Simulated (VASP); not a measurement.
# PbS (Galena) (Fm-3m) in VASP: G0W0 quasiparticle levels with PBE

Aim: the G0W0 quasiparticle levels of PbS (Galena) with PBE.

Everything below comes from runs of VASP 6.6.1. Logs are shortened: lines on timing, memory, paths and dates and some standing lists are left out, and cuts for length are marked.

### 1 The cell of the first run

It takes space group Fm-3m (No. 225, cubic). The conventional cell has a = 5.941 Å, b = 5.941 Å, c = 5.941 Å, α = 90.00°, β = 90.00°, γ = 90.00°. Within 3.9 Å of Pb (site symmetry m-3m) lie 6 S at 2.97 Å. S (site symmetry m-3m) has 6 Pb at 2.97 Å within 3.9 Å.

### 2 G0W0 quasiparticle levels, PBE

Input file POSCAR:

```
PbS
1.0
    0.0000000000      2.9705683225      2.9705683225
    2.9705683225      0.0000000000      2.9705683225
    2.9705683225      2.9705683225      0.0000000000
Pb S
1 1
Direct
    0.0000000000      0.0000000000      0.0000000000
    0.5000000000      0.5000000000      0.5000000000
```

Input file INCAR.step1:

```
SYSTEM = PbS
  PREC = Accurate
  ENCUT = 500
  EDIFF = 1E-8
  ISMEAR = 0
  SIGMA = 0.01
  LREAL = .False.
  LASPH = .True.
  NELM = 80
  ALGO = Normal
  LWAVE = .True.
  LCHARG = .False.
  GGA = PE
```

Input file INCAR.step2:

```
SYSTEM = PbS
  PREC = Accurate
  ENCUT = 500
  EDIFF = 1E-8
  ISMEAR = 0
  SIGMA = 0.01
  LREAL = .False.
  LASPH = .True.
  NELM = 1
  ALGO = Exact
  LWAVE = .True.
  LCHARG = .False.
  GGA = PE
  NBANDS = 80
  LOPTICS = .True.
  ISTART = 1
```

Input file INCAR.step3:

```
SYSTEM = PbS
  PREC = Accurate
  ENCUT = 500
  EDIFF = 1E-8
  ISMEAR = 0
  SIGMA = 0.01
  LREAL = .False.
  LASPH = .True.
  ALGO = EVGW0
  LWAVE = .False.
  LCHARG = .False.
  GGA = PE
  NELMGW = 1
  NBANDS = 80
  ENCUTGW = 60
  NOMEGA = 48
  PRECFOCK = Fast
  ISTART = 1
  NBANDSGW = 19
```

Input file KPOINTS:

```
regular mesh
0
Gamma
  4 4 4
  0 0 0
```

Potentials or basis: VASP PAW PBE potentials, release 64 (Pb_d_GW, S_GW).

On the command line:

```bash
cat potpaw_PBE.64/Pb_d_GW/POTCAR potpaw_PBE.64/S_GW/POTCAR > POTCAR
cp INCAR.step1 INCAR
mpirun -np 1 vasp_std > vasp.out
cp INCAR.step2 INCAR
mpirun -np 1 vasp_std > vasp.out
cp INCAR.step3 INCAR
mpirun -np 1 vasp_std > vasp.out
```

OUTCAR:

```text
SYSTEM = PbS
   PREC = Accurate
   ENCUT = 500
   EDIFF = 1E-8
   ISMEAR = 0
   LREAL = .False.
   LASPH = .True.
   GGA = PE
   NELMGW = 1
   ENCUTGW = 60
   PRECFOCK = Fast
   ISTART = 1

 ion  position               nearest neighbor table
   1  0.000  0.000  0.000-
   2  0.500  0.500  0.500-

  LATTYP: Found a face centered cubic cell.
 ALAT       =     5.9411366450

  Lattice vectors:

 A1 = (   0.0000000000,   2.9705683225,   2.9705683225)
 A2 = (   2.9705683225,   0.0000000000,   2.9705683225)
 A3 = (   2.9705683225,   2.9705683225,   0.0000000000)

Analysis of symmetry for initial positions (statically):
=====================================================================
 Subroutine PRICEL returns:
 Original cell was already a primitive cell.

 Routine SETGRP: Setting up the symmetry group for a
 face centered cubic supercell.

 Subroutine GETGRP returns: Found 48 space group operations
 (whereof 48 operations were pure point group operations)
 out of a pool of 48 trial point group operations.

The static configuration has the point symmetry O_h .

Analysis of symmetry for dynamics (positions and initial velocities):
=====================================================================
 Subroutine PRICEL returns:
 Original cell was already a primitive cell.

 Routine SETGRP: Setting up the symmetry group for a
 face centered cubic supercell.

 Subroutine GETGRP returns: Found 48 space group operations
 (whereof 48 operations were pure point group operations)
 out of a pool of 48 trial point group operations.

The dynamic configuration has the point symmetry O_h .

 Subroutine INISYM returns: Found 48 space group operations
 (whereof 48 operations are pure point group operations),
 and found     1 'primitive' translations

----------------------------------------------------------------------------------------

                                     Primitive cell

  volume of cell :      52.4262

  direct lattice vectors                    reciprocal lattice vectors
     0.000000000  2.970568323  2.970568323    -0.168317960  0.168317960  0.168317960
[... 38 lines left out ...]

 Found      8 irreducible k-points:

 Following reciprocal coordinates:
            Coordinates               Weight
  0.000000  0.000000  0.000000      1.000000
  0.250000  0.000000  0.000000      8.000000
  0.500000  0.000000  0.000000      4.000000
  0.250000  0.250000  0.000000      6.000000
  0.500000  0.250000  0.000000     24.000000
 -0.250000  0.250000  0.000000     12.000000
  0.500000  0.500000  0.000000      3.000000
 -0.250000  0.500000  0.250000      6.000000
   k-points           NKPTS =      8   k-points in BZ     NKDIM =     64   number of bands    NBANDS=     80
   number of dos      NEDOS =    301   number of ions     NIONS =      2
   total plane-waves  NPLWV =  32768
   dimension x,y,z NGX =    32 NGY =   32 NGZ =   32
   dimension x,y,z NGXF=    64 NGYF=   64 NGZF=   64
   ions per type =               1   1
   NGX,Y,Z   is equivalent  to a cutoff of  12.66, 12.66, 12.66 a.u.
   NGXF,Y,Z  is equivalent  to a cutoff of  25.33, 25.33, 25.33 a.u.
 SYSTEM =  PbS
   PREC   = accura    normal or accurate (medium, high low for compatibility)
   ISTART =      1    job   : 0-new  1-cont  2-samecut
   ICHARG =      0    charge: 1-file 2-atom 10-const
   ISPIN  =      1    spin polarized calculation?
   LNONCOLLINEAR =      F non collinear calculations
   LSORBIT =      F    spin-orbit coupling
   LASPH  =      T    aspherical Exc in radial PAW
   ENCUT  =  500.0 eV  36.75 Ry    6.06 a.u.   7.66  7.66  7.66*2*pi/ulx,y,z
   NELM   =     60;   NELMIN=  2; NELMDL=  0     # of ELM steps
   EDIFF  = 0.1E-07   stopping-criterion for ELM
   LREAL  =      F    real-space projection
   EDIFFG = 0.1E-06   stopping-criterion for IOM
   NSW    =      0    number of steps for IOM
   IBRION =     -1    ionic relax: 0-MD 1-quasi-New 2-CG
   NFREE  =      0    steps in history (QN), initial steepest desc. (CG)
   ISIF   =      0    stress and relaxation
   ISYM   =      3    0-nonsym 1-usesym 2-fastsym
   POTIM  = 0.5000    time-step for ionic-motion
   TEBEG  =    0.0;   TEEND  =   0.0 temperature during run
   PSTRESS=    0.0 pullay stress
   NELECT =      22.0000    total number of electrons
   NUPDOWN=      -1.0000    fix difference up-down
   EMIN   =  10.00;   EMAX   =-10.00  energy-range for DOS
   EFERMI =   0.00;   METHOD = LEGACY
   ISMEAR =     0;   SIGMA  =   0.01  broadening in eV -4-tet -1-fermi 0-gaus
   EFERMI_NEDOS =   21; number of points for ismear=-14 and -15
   IALGO  =     38    algorithm
   IMIX   =      4    mixing-type and parameters
     AMIX     =   0.40;   BMIX     =  1.00
     AMIX_MAG =   1.60;   BMIX_MAG =  1.00
  volume/ion in A,a.u.               =      26.21       176.89
  Fermi-wavevector in a.u.,A,eV,Ry     =   1.225649  2.316141 20.438888  1.502216
  Thomas-Fermi vector in A             =   2.360679
   LORBIT       =      0    0 simple, 1 ext, 2 COOP (PROOUT), +10 PAW based schemes
   GGA     = PE    functional components
   LHFCALC =     T    Hartree Fock is set to
   PRECFOCK=fast      Normal, Fast or Accurate (Low or Medium for compatibility)
   ENCUT4O =  -1.0   cutoff for four orbital integrals eV
   NKREDX  =     1    reduce k-point grid by
   NKREDY  =     1    reduce k-point grid by
   NKREDZ  =     1    reduce k-point grid by
   AEXX    =    1.0000 exact exchange contribution
   HFSCREEN=    0.0000 screening length (either q_TF or 0.3 A-1)
   HFSCREENC=   0.0000 screening length for correlation (either q_TF or 0.3 A-1)
   ENCUTFOCK=  -1.0 apply spherical cutoff to Coloumb kernel
   IVDW    =     0    specifies the selected vdW correction
   LEPSILON=     F    determine dielectric tensor
   LRPA    =     F    only Hartree local field effects (RPA)
   LRPAFORCE           =     F    calculate RPA forces
   ENCUTGW             =  60.0    cutoff for response function in eV
   ENCUTGWSOFT         =  48.0    soft cutoff for Coulomb kernel in GW response function in eV
   ENCUTLF             =  -1.0    cutoff for local field effects
   NELMGW              =     1    number of iterations in solving QP/BSE equation
   NELMHF              =     1    number of iterations in the inner HF iteration
   NKREDLFX            =     1    NKREDLFY  =   1   NKREDLFZ  =   1
 non-spin polarized calculation
 Gauss-broadening in eV      SIGMA  =   0.01
  energy-cutoff  :      500.00
  volume of cell :       52.43
 maximum number of plane-waves:      1363
 NGX is ok and might be reduce to    32
  NGX = 18; NGY = 18; NGZ = 18
   NGX = 15   NGY = 15   NGZ = 15
 maximum number of plane-waves:        64
 NGX is ok and might be reduce to    14

 QP shifts <psi_nk| G(iteration)W_0 |psi_nk>: iteration 1
 for sc-GW calculations column KS-energies equals QP-energies in previous step
 and V_xc(KS)=  KS-energies - (<T + V_ion + V_H > + <T+V_H+V_ion>^1  + <V_x>^1)

 k-point   1 :       0.0000    0.0000    0.0000
  band No.  KS-energies  QP-energies   sigma(KS)   V_xc(KS)     V^pw_x(r,r')   Z            occupation Imag(sigma)

      1    -135.7149    -163.4434     -29.6482       5.4436     -36.1688       0.7902       2.0000       1.1658
      2     -13.0468     -21.7234     -20.6008      -9.8453     -25.2245       0.8067       2.0000       1.0762
      3     -13.0468     -21.7234     -20.6008      -9.8453     -25.2245       0.8067       2.0000       1.0762
      4     -13.0468     -21.7234     -20.6008      -9.8453     -25.2245       0.8067       2.0000       1.0762
      5     -13.0302     -21.7216     -20.6593      -9.8851     -25.3350       0.8067       2.0000       1.0998
      6     -13.0302     -21.7216     -20.6593      -9.8851     -25.3350       0.8067       2.0000       1.0998
[... 159 lines left out ...]
      5     -13.0299     -21.7219     -20.6330      -9.8623     -25.2777       0.8070       2.0000       1.0887
      6     -12.9864     -21.7073     -20.6788      -9.8604     -25.3009       0.8061       2.0000       1.0688
[... 11 lines left out ...]
     18      15.8173      17.2288      -8.9583     -10.6417      -4.2018       0.8384       0.0000      -1.2068
     19      16.4621      17.6983      -9.6864     -11.1466      -5.0193       0.8466       0.0000      -1.2031
```

OUTCAR.step1:

```text
SYSTEM = PbS
   PREC = Accurate
   ENCUT = 500
   EDIFF = 1E-8
   ISMEAR = 0
   LREAL = .False.
   LASPH = .True.
[... 346 lines left out ...]
      0.00000      0.00000      0.00000        -0.000000     -0.000000     -0.000000
      2.97057      2.97057      2.97057         0.000000      0.000000      0.000000
 -----------------------------------------------------------------------------------
    total drift:                                0.000000     -0.000000     -0.000000

  FREE ENERGIE OF THE ION-ELECTRON SYSTEM (eV)
  ---------------------------------------------------
  free  energy   TOTEN  =        -8.7400226796 eV

  energy  without entropy=       -8.7400226796  energy(sigma->0) =       -8.74002268
```

OUTCAR.step2:

```text
SYSTEM = PbS
   PREC = Accurate
   ENCUT = 500
   EDIFF = 1E-8
[... 746 lines left out ...]
  --------------------------------------------------------------------------------------------------------------
     0.00000    23.82847    23.82847    23.82847     0.00000     0.00000    -0.00000
     2.47694    -4.97420    -4.97420    -4.97420     0.00000    -0.00000    -0.00000
     4.95387    -3.21487    -3.21487    -3.21487    -0.00000     0.00000     0.00000
     7.43081     0.26197     0.26197     0.26197    -0.00000    -0.00000     0.00000
     9.90775    -0.94106    -0.94106    -0.94106     0.00000     0.00000    -0.00000
    12.38468    -0.44520    -0.44520    -0.44520    -0.00000    -0.00000     0.00000
[... 92 lines left out ...]
   242.73982     0.98883     0.98883     0.98883    -0.00000    -0.00000     0.00000
   245.21676     0.98906     0.98906     0.98906    -0.00000    -0.00000     0.00000
```

It took 4.8 min on 1 thread of Intel Xeon 6975P-C (Granite Rapids), shared host; peak memory 0.58 GiB.

What came out:

```
Band gap on the k mesh, mean-field level : 0.38 eV, direct
Quasiparticle gap                        : 1.13 eV
Least direct quasiparticle gap           : 1.13 eV
```

Mean-field levels at points of the mesh, in eV from the valence-band top:
```csv
k point,band 9,band 10,band 11,band 12,band 13,band 14
"(0.00, 0.00, 0.00)",-2.14,-2.14,-2.14,5.20,5.20,5.20
"(0.50, 0.00, 0.00)",-1.75,-1.75,0.00,0.38,1.98,1.98
"(0.50, 0.50, 0.00)",-5.15,-3.41,-3.41,3.88,5.56,5.67
```

Caveat: the k points lie up to 0.46 Å⁻¹ apart; screening cutoff and mesh are small and nothing is extrapolated, so the quasiparticle values aren't converged; spin-orbit coupling is left out, which moves the levels of the heavy elements. A k mesh can miss the band edges.

Follow-up:

There is a warning in the output of the VASP run above:

```
Automatic setting of frequency mesh for GW failed. Frequency mesh
properly not suitable for determining QP energies. Consider
increasing number of kpoints.
```

The frequency grid, with NOMEGA = 48 and OMEGAMAX left to VASP, is too coarse for a Kohn–Sham gap of 0.38 eV. The warning speaks of k-points, but it appears when OMEGAMAX/NOMEGA is more than about half the Kohn–Sham gap, and a denser frequency grid ends it on the same k mesh.

The run was repeated with these lines in the INCAR, all else as before:

```
NOMEGA = 176
OMEGAMAX = 30
```

The warning no longer appears. A third run, with NOMEGA = 272, tests whether that is enough.

|  | first run | second run | third run |
| --- | --- | --- | --- |
| quasiparticle gap (eV) | 1.13 | 0.46 | 0.45 |

The coarse grid made the gap 0.67 eV wider than the second run's. Refining further moves it by only 0.01 eV, so about 0.45 eV is the value to keep from these settings. The k mesh, the bands and the response cutoff are unchanged, so this says nothing about their convergence.

All runs used VASP 6.6.1, the later ones in a build with local bug fixes that don't change this comparison. The second took 134 s on one core of an Intel Xeon 6975P-C, on a shared host.
